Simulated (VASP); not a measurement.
# GW on CdS (Greenockite): a test of the settings

How far does the GW correction to the gap of CdS (Greenockite) depend on the settings? The starting structure is a measured crystal structure from the Crystallography Open Database. The atoms were first relaxed with LDA in that cell, in a run that isn't shown, and the relaxed structure is the one below.

Calculated with VASP 6.6.1; GW on LDA orbitals, with plane waves and PAW data sets made for GW.

**1. The starting structure**

The structure is hexagonal, space group P6_3mc (No. 186). The conventional cell has a = 4.137 Å, b = 4.137 Å, c = 6.714 Å, α = 90.00°, β = 90.00°, γ = 120.00°. Cd has 4 S at 2.53 Å nearest. Nearest to S lie 4 Cd at 2.53 Å. Farther neighbours and most contacts between anions are not listed.

As a file:

```cif
data_structure
_symmetry_space_group_name_H-M 'P6_3mc'
_symmetry_Int_Tables_number 186
_cell_length_a 4.1370
_cell_length_b 4.1370
_cell_length_c 6.7144
_cell_angle_alpha 90.000
_cell_angle_beta 90.000
_cell_angle_gamma 120.000
_cell_volume 99.52
loop_
_atom_site_label
_atom_site_type_symbol
_atom_site_symmetry_multiplicity
_atom_site_Wyckoff_symbol
_atom_site_fract_x
_atom_site_fract_y
_atom_site_fract_z
_atom_site_occupancy
Cd1 Cd 2 b 0.33333 0.66667 0.49901 1
S1 S 2 b 0.33333 0.66667 0.87599 1
```

**2. G0W0 (response cutoff 100 eV, 3×3×2 mesh)**

It reads the orbitals and their derivatives (WAVECAR and WAVEDER) of a run with the empty bands, which follows a ground-state run; neither is shown.

INCAR

```
SYSTEM = CdS
PREC = Accurate
ENCUT = 300
ISMEAR = 0
SIGMA = 0.01
LREAL = .FALSE.
GGA = CA
NBANDS = 232
ALGO = EVGW0
NELMGW = 1
ENCUTGW = 100
NOMEGA = 40
PRECFOCK = Fast
NBANDSGW = 32
LWAVE = .FALSE.
LCHARG = .FALSE.
```

POSCAR

```
CdS
1.0
    4.1370000000      0.0000000000      0.0000000000
   -2.0685000000      3.5827470955      0.0000000000
    0.0000000000      0.0000000000      6.7144000000
Cd S
2 2
Direct
    0.3333333333      0.6666666667      0.4990101238
    0.6666666667      0.3333333333      0.9990101238
    0.3333333333      0.6666666667      0.8759898762
    0.6666666667      0.3333333333      0.3759898762
```

KPOINTS

```
Automatic mesh
0
Gamma
3 3 2
0 0 0
```

The projector-augmented-wave data sets are Cd_GW and S_GW (LDA family, release 64).

Run with:

```
mpirun -np 8 vasp_std
```

Output:

```text
[banner, memory and clock lines left out]
running    8 mpi-ranks, on    1 nodes
 distrk:  each k-point on    8 cores,    1 groups
 distr:  one band on    1 cores,    8 groups

 POSCAR found type information on POSCAR CdS
 POSCAR found :  2 types and       4 ions
|                                                                             |
|           W    W    AA    RRRRR   N    N  II  N    N   GGGG   !!!           |
|           W    W   A  A   R    R  NN   N  II  NN   N  G    G  !!!           |
|           W    W  A    A  R    R  N N  N  II  N N  N  G       !!!           |
|           W WW W  AAAAAA  RRRRR   N  N N  II  N  N N  G  GGG   !            |
|           WW  WW  A    A  R   R   N   NN  II  N   NN  G    G                |
|           W    W  A    A  R    R  N    N  II  N    N   GGGG   !!!           |
|                                                                             |
|     For optimal performance we recommend to set                             |
|       NCORE = 2 up to number-of-cores-per-socket                            |
|     NCORE specifies how many cores store one orbital (NPAR=cpu/NCORE).      |
|     This setting can greatly improve the performance of VASP for DFT.       |
|     The default, NCORE=1 might be grossly inefficient on modern             |
|     multi-core architectures or massively parallel machines. Do your [...]  |
|     Unfortunately you need to use the default for GW and RPA                |
|     calculations (for HF NCORE is supported but not extensively tested      |
|     yet).                                                                   |
|                                                                             |

|                                                                             |
|           W    W    AA    RRRRR   N    N  II  N    N   GGGG   !!!           |
|           W    W   A  A   R    R  NN   N  II  NN   N  G    G  !!!           |
|           W    W  A    A  R    R  N N  N  II  N N  N  G       !!!           |
|           W WW W  AAAAAA  RRRRR   N  N N  II  N  N N  G  GGG   !            |
|           WW  WW  A    A  R   R   N   NN  II  N   NN  G    G                |
|           W    W  A    A  R    R  N    N  II  N    N   GGGG   !!!           |
|                                                                             |
|     The default for ENCUTGWSOFT is different in this version of VASP.       |
|     please manually set ENCUTGWSOFT =100 in the INCAR file.                 |
|                                                                             |

 LDA part: xc-table for (Slater(with rela. corr.)+CA(PZ))
 , standard interpolation
 found WAVECAR, reading the header
 POSCAR, INCAR and KPOINTS ok, starting setup
 FFT: planning ... GRIDC
 FFT: planning ... GRID_SOFT
 FFT: planning ... GRID
 reading WAVECAR
 the WAVECAR file was read successfully
 initial charge from wavefunction
 available memory per node:     24.12 GB, setting MAXMEM to     24696

 The Fermi energy was updated, please check that it is located mid-gap
 values below the HOMO (VB) or above the LUMO (CB) will cause erroneous energies
 E-fermi :   2.9053

 calculate exact exchange contribution
 the WAVEDER file was read successfully
energies w=
    0.000    0.000    0.390    0.000    0.778    0.000    1.161    0.000
    1.538    0.000    1.908    0.000    2.270    0.000    2.623    0.000
    2.968    0.000    3.307    0.000    3.639    0.000    3.967    0.000
    4.292    0.000    4.616    0.000    4.941    0.000    5.268    0.000
    5.601    0.000    5.941    0.000    6.292    0.000    6.657    0.000
    7.040    0.000    7.445    0.000    7.878    0.000    8.346    0.000
    8.857    0.000    9.422    0.000   10.053    0.000   10.770    0.000
   11.596    0.000   12.565    0.000   13.724    0.000   15.141    0.000
   16.920    0.000   19.228    0.000   22.345    0.000   26.789    0.000
   33.624    0.000   45.445    0.000   70.684    0.000  161.116    0.000
 responsefunction array rank=     240
 LDA part: xc-table for (Slater(with rela. corr.)+CA(PZ))
 , standard interpolation

 min. memory requirement per mpi rank    113.3 MB, per node    906.2 MB

 allocating   5 responsefunctions rank=   240
 shmem allocating  40 responsefunctions rank=   240
 response function shared by NCSHMEM nodes    1
 Doing            5  frequencies on each core in blocks of           40
NQ=   1    0.0000    0.0000    0.0000,
|.........|.........|.........|.........|.........|.........|.........|.........
 performed        227000 updates of chi_q(r,r)
 total number of BLAS operations         98.92 Gflops
NQ=   2    0.3333    0.0000    0.0000,
|.........|.........|.........|.........|.........|.........|.........|.........
 performed        632000 updates of chi_q(r,r)
 total number of BLAS operations        264.79 Gflops
NQ=   3    0.3333    0.3333    0.0000,
|.........|.........|.........|.........|.........|.........|.........|.........
 performed        919000 updates of chi_q(r,r)
 total number of BLAS operations        371.97 Gflops
NQ=   4    0.0000    0.0000    0.5000,
|.........|.........|.........|.........|.........|.........|.........|.........
 performed       1146000 updates of chi_q(r,r)
 total number of BLAS operations        455.41 Gflops
NQ=   5    0.3333    0.0000    0.5000,
|.........|.........|.........|.........|.........|.........|.........|.........
 performed       1551000 updates of chi_q(r,r)
 total number of BLAS operations        612.59 Gflops
NQ=   6    0.3333    0.3333    0.5000,
|.........|.........|.........|.........|.........|.........|.........|.........
 performed       1838000 updates of chi_q(r,r)
 total number of BLAS operations        732.01 Gflops
 resolving degeneracies of screened two electron integrals

 calculate QP shifts <psi_nk| G(iteration)W_0 |psi_nk>: iteration 1
 entering main loop
```

Elapsed: 27 s, on 8 MPI ranks of AMD EPYC 9R45, shared host; peak memory 1.3 GiB; 2.8 min of CPU time.

The logs omit lines about the potential files and the build; timing stands in the text.

Parts of OUTCAR (step 2):

```text
ion  position               nearest neighbor table
   1  0.333  0.667  0.499-   4 2.53   4 2.53   4 2.53   3 2.53
   2  0.667  0.333  0.999-   3 2.53   3 2.53   3 2.53   4 2.53
   3  0.333  0.667  0.876-   2 2.53   2 2.53   2 2.53   1 2.53
   4  0.667  0.333  0.376-   1 2.53   1 2.53   1 2.53   2 2.53

  LATTYP: Found a hexagonal cell.
 ALAT       =     4.1370000000
 C/A-ratio  =     1.6230118443

 Subroutine GETGRP returns: Found 12 space group operations
 (whereof  6 operations were pure point group operations)

The static configuration has the point symmetry C_3v.
 The point group associated with its full space group is C_6v.

 Found      6 irreducible k-points:

   k-points           NKPTS =      6   k-points in BZ     NKDIM =     18   number of bands    NBANDS=    232

   dimension x,y,z NGX =    24 NGY =   24 NGZ =   40
   dimension x,y,z NGXF=    48 NGYF=   48 NGZF=   80

   ENCUT  =  300.0 eV  22.05 Ry    4.70 a.u.   5.84  5.84  9.48*2*pi/ulx,y,z

   NELECT =      36.0000    total number of electrons

  energy-cutoff  :      300.00
  volume of cell :       99.52
      direct lattice vectors                 reciprocal lattice vectors
     4.137000000  0.000000000  0.000000000     0.241721054  0.139557716  0.000000000
    -2.068500000  3.582747095  0.000000000     0.000000000  0.279115431  0.000000000
     0.000000000  0.000000000  6.714400000     0.000000000  0.000000000  0.148933635

 k-points in reciprocal lattice and weights: Automatic mesh
   0.00000000  0.00000000  0.00000000       0.056
   0.33333333  0.00000000  0.00000000       0.333
   0.33333333  0.33333333  0.00000000       0.111
   0.00000000  0.00000000  0.50000000       0.056
   0.33333333  0.00000000  0.50000000       0.333
   0.33333333  0.33333333  0.50000000       0.111

 E-fermi :   2.9053

 QP shifts <psi_nk| G(iteration)W_0 |psi_nk>: iteration 1
 for sc-GW calculations column KS-energies equals QP-energies in previous step
 and V_xc(KS)=  KS-energies - (<T + V_ion + V_H > + <T+V_H+V_ion>^1  + <V_x>^1)
 k-point   1 :       0.0000    0.0000    0.0000
  band No.  KS-energies  QP-energies   sigma(KS)   V_xc(KS)     V^pw_x(r,r')   Z            occupation Imag(sigma)
    ...
     15       1.6612       1.1870     -13.9760     -13.3156     -16.4370       0.7180       2.0000       0.1849
     16       2.3929       2.0044     -14.3348     -13.7986     -16.4896       0.7245       2.0000       0.1745
     17       2.4429       2.0107     -14.4985     -13.9024     -16.8049       0.7251       2.0000       0.1787
     18       2.4429       2.0107     -14.4985     -13.9024     -16.8049       0.7251       2.0000       0.1787
     19       3.3678       3.8064      -9.8116     -10.3918      -5.9086       0.7561       0.0000      -0.0689
     20       4.9500       5.4812      -9.7555     -10.4583      -5.5653       0.7557       0.0000      -0.0748
     21       8.6771       9.2716      -9.3003     -10.0980      -4.8434       0.7453       0.0000      -0.0934
     22       8.6771       9.2716      -9.3003     -10.0980      -4.8434       0.7453       0.0000      -0.0934
    ...

 k-point   2 :       0.3333    0.0000    0.0000
  band No.  KS-energies  QP-energies   sigma(KS)   V_xc(KS)     V^pw_x(r,r')   Z            occupation Imag(sigma)
    ...
     15      -0.1841      -0.7129     -13.0312     -12.2845     -15.6498       0.7081       2.0000       0.2099
     16       0.7661       0.2664     -13.3005     -12.5976     -15.9037       0.7108       2.0000       0.1930
     17       1.5853       1.1443     -13.6607     -13.0490     -15.9309       0.7210       2.0000       0.1758
     18       1.8552       1.3999     -14.0845     -13.4524     -16.4674       0.7203       2.0000       0.1818
     19       5.6573       6.1845     -10.3675     -11.0747      -6.2908       0.7454       0.0000      -0.0758
     20       6.1900       6.7014      -9.5850     -10.2656      -5.3743       0.7514       0.0000      -0.0791
     21       7.5802       8.0479      -9.3969     -10.0266      -5.1718       0.7427       0.0000      -0.0963
     22       8.4233       8.9695      -9.6846     -10.4273      -5.1868       0.7354       0.0000      -0.1104
    ...

 k-point   3 :       0.3333    0.3333    0.0000
  band No.  KS-energies  QP-energies   sigma(KS)   V_xc(KS)     V^pw_x(r,r')   Z            occupation Imag(sigma)
    ...
     15      -0.7598      -1.2902     -11.9929     -11.2328     -14.7937       0.6979       2.0000       0.2196
     16       0.5312       0.0277     -13.0409     -12.3339     -15.5767       0.7121       2.0000       0.1905
     17       0.5312       0.0277     -13.0409     -12.3339     -15.5767       0.7121       2.0000       0.1905
     18       0.7412       0.2245     -13.1693     -12.4476     -15.6537       0.7159       2.0000       0.1879
     19       6.8383       7.1418      -8.2220      -8.6212      -4.2952       0.7603       0.0000      -0.0896
     20       7.3769       8.0856     -11.3267     -12.3009      -6.7892       0.7275       0.0000      -0.0839
     21       7.3769       8.0856     -11.3267     -12.3009      -6.7892       0.7275       0.0000      -0.0839
     22       9.3441       9.7418      -9.2589      -9.8006      -4.9029       0.7341       0.0000      -0.1299
    ...

 k-point   4 :       0.0000    0.0000    0.5000
  band No.  KS-energies  QP-energies   sigma(KS)   V_xc(KS)     V^pw_x(r,r')   Z            occupation Imag(sigma)
    ...
     15       2.0373       1.5839     -14.2134     -13.5834     -16.5952       0.7198       2.0000       0.1810
     16       2.0373       1.5839     -14.2134     -13.5834     -16.5952       0.7198       2.0000       0.1810
     17       2.0373       1.5839     -14.2134     -13.5834     -16.5952       0.7198       2.0000       0.1810
     18       2.0373       1.5839     -14.2134     -13.5834     -16.5952       0.7198       2.0000       0.1810
     19       5.0396       5.5559     -10.1487     -10.8377      -6.0615       0.7494       0.0000      -0.0770
     20       5.0396       5.5559     -10.1487     -10.8377      -6.0615       0.7494       0.0000      -0.0770
     21       8.3698       8.9020      -9.6202     -10.3416      -5.1738       0.7377       0.0000      -0.1074
     22       8.3698       8.9020      -9.6202     -10.3416      -5.1738       0.7377       0.0000      -0.1074
    ...

[... 2 further parts left out ...]
```

G0W0 (response cutoff 100 eV, 3×3×2 mesh): the quasiparticle gap on this mesh is 1.796 eV, +0.871 eV from the LDA gap on the same points, with 232 bands.

**3. G0W0 (response cutoff 160 eV, 3×3×2 mesh)**

It reads the orbitals and their derivatives (WAVECAR and WAVEDER) of a run with the empty bands, which follows a ground-state run; neither is shown.

INCAR: that of step 2 with these lines changed.

```diff
@@ -7,6 +7,6 @@
 GGA = CA
-NBANDS = 232
+NBANDS = 464
 ALGO = EVGW0
 NELMGW = 1
-ENCUTGW = 100
+ENCUTGW = 160
 NOMEGA = 40
```

POSCAR is that of step 2.

KPOINTS is that of step 2.

Run with:

```
mpirun -np 8 vasp_std
```

Output:

```text
[banner, memory and clock lines left out]
running    8 mpi-ranks, on    1 nodes
[...]
[... a notice as in an earlier step ...]

|                                                                             |
|           W    W    AA    RRRRR   N    N  II  N    N   GGGG   !!!           |
|           W    W   A  A   R    R  NN   N  II  NN   N  G    G  !!!           |
|           W    W  A    A  R    R  N N  N  II  N N  N  G       !!!           |
|           W WW W  AAAAAA  RRRRR   N  N N  II  N  N N  G  GGG   !            |
|           WW  WW  A    A  R   R   N   NN  II  N   NN  G    G                |
|           W    W  A    A  R    R  N    N  II  N    N   GGGG   !!!           |
|                                                                             |
|     The default for ENCUTGWSOFT is different in this version of VASP.       |
|     please manually set ENCUTGWSOFT =160 in the INCAR file.                 |
|                                                                             |

[...]
total number of BLAS operations        801.20 Gflops
NQ=   2    0.3333    0.0000    0.0000,
|.........|.........|.........|.........|.........|.........|.........|.........
 performed       1290000 updates of chi_q(r,r)
 total number of BLAS operations       2159.15 Gflops
NQ=   3    0.3333    0.3333    0.0000,
|.........|.........|.........|.........|.........|.........|.........|.........
 performed       1875000 updates of chi_q(r,r)
 total number of BLAS operations       3159.72 Gflops
NQ=   4    0.0000    0.0000    0.5000,
|.........|.........|.........|.........|.........|.........|.........|.........
 performed       2342000 updates of chi_q(r,r)
 total number of BLAS operations       4028.02 Gflops
NQ=   5    0.3333    0.0000    0.5000,
|.........|.........|.........|.........|.........|.........|.........|.........
 performed       3165000 updates of chi_q(r,r)
 total number of BLAS operations       5397.97 Gflops
NQ=   6    0.3333    0.3333    0.5000,
|.........|.........|.........|.........|.........|.........|.........|.........
 performed       3750000 updates of chi_q(r,r)
 total number of BLAS operations       6347.24 Gflops
 resolving degeneracies of screened two electron integrals

 calculate QP shifts <psi_nk| G(iteration)W_0 |psi_nk>: iteration 1
 entering main loop
[key lines of the parts left out:]
E-fermi :   2.9053
```

Elapsed: 72 s, on 8 MPI ranks; peak memory 2.5 GiB; 7.6 min of CPU time.

Parts of OUTCAR (step 3):

```text
 QP shifts <psi_nk| G(iteration)W_0 |psi_nk>: iteration 1
 for sc-GW calculations column KS-energies equals QP-energies in previous step
 and V_xc(KS)=  KS-energies - (<T + V_ion + V_H > + <T+V_H+V_ion>^1  + <V_x>^1)
 k-point   1 :       0.0000    0.0000    0.0000
  band No.  KS-energies  QP-energies   sigma(KS)   V_xc(KS)     V^pw_x(r,r')   Z            occupation Imag(sigma)
    ...
     15       1.6612       0.9771     -14.2711     -13.3156     -16.4370       0.7160       2.0000      -0.0470
     16       2.3929       1.7765     -14.6513     -13.7986     -16.4896       0.7228       2.0000      -0.0503
     17       2.4429       1.7803     -14.8203     -13.9024     -16.8049       0.7219       2.0000      -0.0485
     18       2.4429       1.7803     -14.8203     -13.9024     -16.8049       0.7219       2.0000      -0.0485
     19       3.3678       3.6343     -10.0392     -10.3918      -5.9086       0.7560       0.0000      -0.2811
     20       4.9500       5.3139      -9.9762     -10.4583      -5.5653       0.7547       0.0000      -0.2811
     21       8.6771       9.1440      -9.4717     -10.0980      -4.8434       0.7455       0.0000      -0.2508
     22       8.6771       9.1440      -9.4717     -10.0980      -4.8434       0.7455       0.0000      -0.2508
    ...

[... 1 part as in an earlier step ...]

[... 2 further parts left out ...]
[key lines of the parts left out:]
E-fermi :   2.9053
```

G0W0 (response cutoff 160 eV, 3×3×2 mesh): the quasiparticle gap on this mesh is 1.854 eV, +0.929 eV from the LDA gap on the same points, with 464 bands.

**A fault in the set-up: too few frequencies**

The frequency grid of the run of step 3 drew no warning, which doesn't mean that it is fine enough. NOMEGA = 40 has to cover frequencies up to 177 eV, and near 10 eV its points are 0.64 eV apart. Unless CSHIFT is set, fewer frequencies also mean a wider broadening of the response, and a wide broadening shifts the quasiparticle levels.

The cure is more frequencies, with the end of the grid's dense part (OMEGAMAX) set by hand. CSHIFT is fixed as well, or the broadening would change with every grid. After a fresh ground state and empty bands, the GW step runs with these changes:

```diff
-NOMEGA = 40
+NOMEGA = 384
+MAXMEM = 1400
+OMEGAMAX = 30
+CSHIFT = 0.2
```

MAXMEM only caps each rank's memory. Started by `mpirun -np 16 vasp_std`, it gives these band edges in OUTCAR:

```text
 k-point   1 :       0.0000    0.0000    0.0000
  band No.  KS-energies  QP-energies   sigma(KS)   V_xc(KS)     V^pw_x(r,r')   Z            occupation Imag(sigma)
    ...
     18       2.4429       1.8489     -14.7423     -13.9024     -16.8049       0.7072       2.0000       0.0250
     19       3.3678       3.6434     -10.0164     -10.3918      -5.9086       0.7342       0.0000      -0.0819
```

All runs of the test:

| run | NOMEGA | OMEGAMAX (eV) | CSHIFT (eV) | spacing near 10 eV (eV) | gap (eV) | wall time |
| --- | --- | --- | --- | --- | --- | --- |
| first run | 40 | default | default | 0.64 | 1.854 | 72 s |
| the same again | 40 | default | default | 0.64 | 1.854 | 73 s |
| test | 192 | 30 | 0.4 | 0.29 | 1.857 | 2.6 min |
| test | 192 | 30 | 0.2 | 0.29 | 1.798 | 2.3 min |
| rerun | 384 | 30 | 0.2 | 0.15 | 1.795 | 3.7 min |
| test | 384 | 30 | 0.1 | 0.15 | 1.784 | 3.5 min |

Doubling the grid from 192 to 384 points moves the gap by 3 meV. Halving the broadening from 0.4 to 0.2 eV moves it by 60 meV, and halving it again by 10 meV. The rerun is thus converged in the frequency integration to about 0.03 eV. Differences are taken before rounding. The first run was on 8 MPI ranks of AMD EPYC 9R45 (Zen 5), shared host. The new runs used another build of VASP 6.6.1, on 16 MPI ranks of AMD EPYC (Zen 4) in a virtual machine, shared host.

Each of these GW runs was repeated in this way:

| run | first gap (eV) | rerun (eV) | change (eV) | NOMEGA | last doubling (eV) | wall time, on various hosts |
| --- | --- | --- | --- | --- | --- | --- |
| G0W0 on LDA, 232 bands, ENCUTGW 100 eV (step 2) | 1.796 | 1.753 | -0.043 | 40 → 384 | 0.000 | 27 s (8 ranks) → 73 s (8 ranks) |
| G0W0 on LDA, 464 bands, ENCUTGW 160 eV (step 3) | 1.854 | 1.795 | -0.059 | 40 → 384 | -0.003 | 72 s (8 ranks) → 3.7 min (16 ranks) |

The coarse grids put every gap too high, by 0.04 to 0.06 eV. The reruns' values replace them. Differences between these gaps change by up to 0.016 eV. Anything else that rests on VASP's first quasiparticle levels still carries the first grid's error. The reruns keep the bands, response cutoff and k mesh of the first, so they say nothing about convergence in those.

[end of part 1 of 2]

[Lines on the potential files, build, host, timing and source positions are cut from VASP's logs without a mark.]

[Logs are printed without paths, hosts, clocks, repeated set-up lines and the standing remarks that a program may print on its own settings, such as how far it seeks lower states.]

[Hosts, paths, dates, database ids (printed as entryN), source tags and the programs' standing remarks are cut or masked in the printed files.]
